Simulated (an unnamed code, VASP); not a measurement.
Given: the input of a run of VASP 6.6.1 on Re.

Contents of INCAR:

```
PREC     = Accurate       # precision mode
ENCUT    = 600            # plane-wave cutoff, eV
EDIFF    = 1E-7           # SCF threshold, eV
ISMEAR   = -1             # smearing method
SIGMA    = 0.05           # smearing width, eV
LREAL    = F              # projectors in reciprocal space
LASPH    = T              # aspherical terms in the spheres
NELM     = 80             # most SCF steps
ALGO     = Normal         # electronic algorithm
ISIF     = 3              # what is computed and relaxed
LWAVE    = F              # write WAVECAR
LCHARG   = F              # write CHGCAR
GGA      = B5             # functional
ALDAX    = 1.0          
AGGAX    = 1.0          
AGGAC    = 1.0          
ALDAC    = 0.0          
IVDW     = 12             # dispersion correction
VDW_S6   = 1.0          
VDW_S8   = 2.6996       
VDW_A1   = 0.4298       
VDW_A2   = 4.2359       
IBRION   = 2              # ionic algorithm
NSW      = 60             # ionic steps
EDIFFG   = -0.01          # ionic threshold
```

Contents of KPOINTS:

```
regular mesh
0
Gamma
  11 11 3
```

The input POSCAR:

```
Re
1.0
    2.7663873939      0.0000000000      0.0000000000
   -1.3831936969      2.3957617598      0.0000000000
    0.0000000000      0.0000000000      8.9388451600
Re
4
Direct
    0.6666666667      0.3333333333      0.7500000000
    0.0000000000      0.0000000000      0.5000000000
    0.3333333333      0.6666666667      0.2500000000
    0.0000000000      0.0000000000      0.0000000000
```

Potentials or basis: VASP PAW PBE potentials, release 64 (Re).

The run is started by

```bash
$ cat potpaw_PBE.64/Re/POTCAR > POTCAR
$ mpirun -np 1 vasp_std > vasp.out
```

Q: Set up the same calculation for the unnamed code. Potentials there: unnamed-code PAW.

A: As run (the cutoff follows the program's own potentials):

The input input.yaml:

```yaml
crystal:
  lattice:
    - [2.7663873939, 0.0, 0.0]
    - [-1.3831936969, 2.3957617598, 0.0]
    - [0.0, 0.0, 8.93884516]
  atoms:
    - { symbol: Re, position: [0.6666666667, 0.3333333333, 0.75] }
    - { symbol: Re, position: [0.0, 0.0, 0.5] }
    - { symbol: Re, position: [0.3333333333, 0.6666666667, 0.25] }
    - { symbol: Re, position: [0.0, 0.0, 0.0] }
hamiltonian:
  xc: blyp
  pseudopotentials: { kind: paw }
  dispersion: d3bj
kpoints:
  mp_grid: { grid: [11, 11, 3] }
scf:
  occupations: { method: fermi_dirac, width: 0.05 }
output:
  forces: true
  stress: true
relax:
  f_tol: 0.01
  max_steps: 40
  cell: { stress_tol: 0.05 }
```

Potentials or basis: unnamed-code PAW.

The run is started by

```sh
$ dft run input.yaml --threads 2 --pin off --max-ram 5632MiB --backend cpu --events-out ev --progress --plain --runs-dir out
```

Both were run:

|  | VASP | unnamed code | unnamed code less VASP |
| --- | --- | --- | --- |
| relaxed volume (Å³/atom) | 14.87 | 14.77 | -0.098 |
| relaxed cell length with the largest relative difference (Å) | 2.771 | 2.765 | -0.0062 |

VASP's potentials were made for PBE, not for BLYP. VASP's potentials hold 28 valence electrons a cell and the unnamed code's 60, so a difference there can come from the potentials and not from the codes.

Spin-orbit coupling is off throughout. Noted on VASP's run: too few bands were computed for a metal, which may touch its energy and stress. Noted on the unnamed code's run: the plane-wave basis is chosen anew once the cell has moved, so the energies of steps on either side of that aren't comparable.

How long it took:

|  | VASP | unnamed code |
| --- | --- | --- |
| wall time | not given | 3 s |
| run on | 1 core | 2 threads |
| processor | Intel Xeon 6975P-C (Granite Rapids) | Intel Xeon 6975P-C (Granite Rapids) |
| launch command | `mpirun -np 1 vasp_std > vasp.out` | `dft run input.yaml --threads 2 --pin off --max-ram 5632MiB --backend cpu --events-out ev --progress --plain --runs-dir out` |

Each time is that of a single run on a shared host, so it is rough. The unnamed code's time covers its whole relaxation, of 4 steps. The unnamed code was a development build. These times show the scale of the cost.

Refining the calculation:

There is a warning in the output of the VASP run above:

```
Your highest band is occupied at some k-points! Unless you are
performing a calculation for an insulator or semiconductor, without
unoccupied bands, you have included TOO FEW BANDS!! Please increase
the parameter NBANDS in file INCAR to ensure that the highest band
is unoccupied at all k-points. It is always recommended to include
a few unoccupied bands to accelerate the convergence of
molecular-dynamics runs (even for insulators or semiconductors),
since the presence of unoccupied bands improves wavefunction
prediction and helps to suppress 'band-crossings'.
```

With 18 bands the highest one wasn't always empty. A run without an empty band can't tell whether further states should be occupied, and if they should, its results are off.

The run was repeated with this line in the INCAR, and nothing else changed:

```
NBANDS = 26
```

The warning no longer appears.

|  | first run | second run |
| --- | --- | --- |
| relaxed volume per atom (Å³) | 14.87 | 14.87 |
| relaxed length of the first cell vector (Å) | 2.771 | 2.771 |

Here the values hardly move, which could only be known by checking.

Both runs used VASP 6.6.1, the later one in a build with local bug fixes.
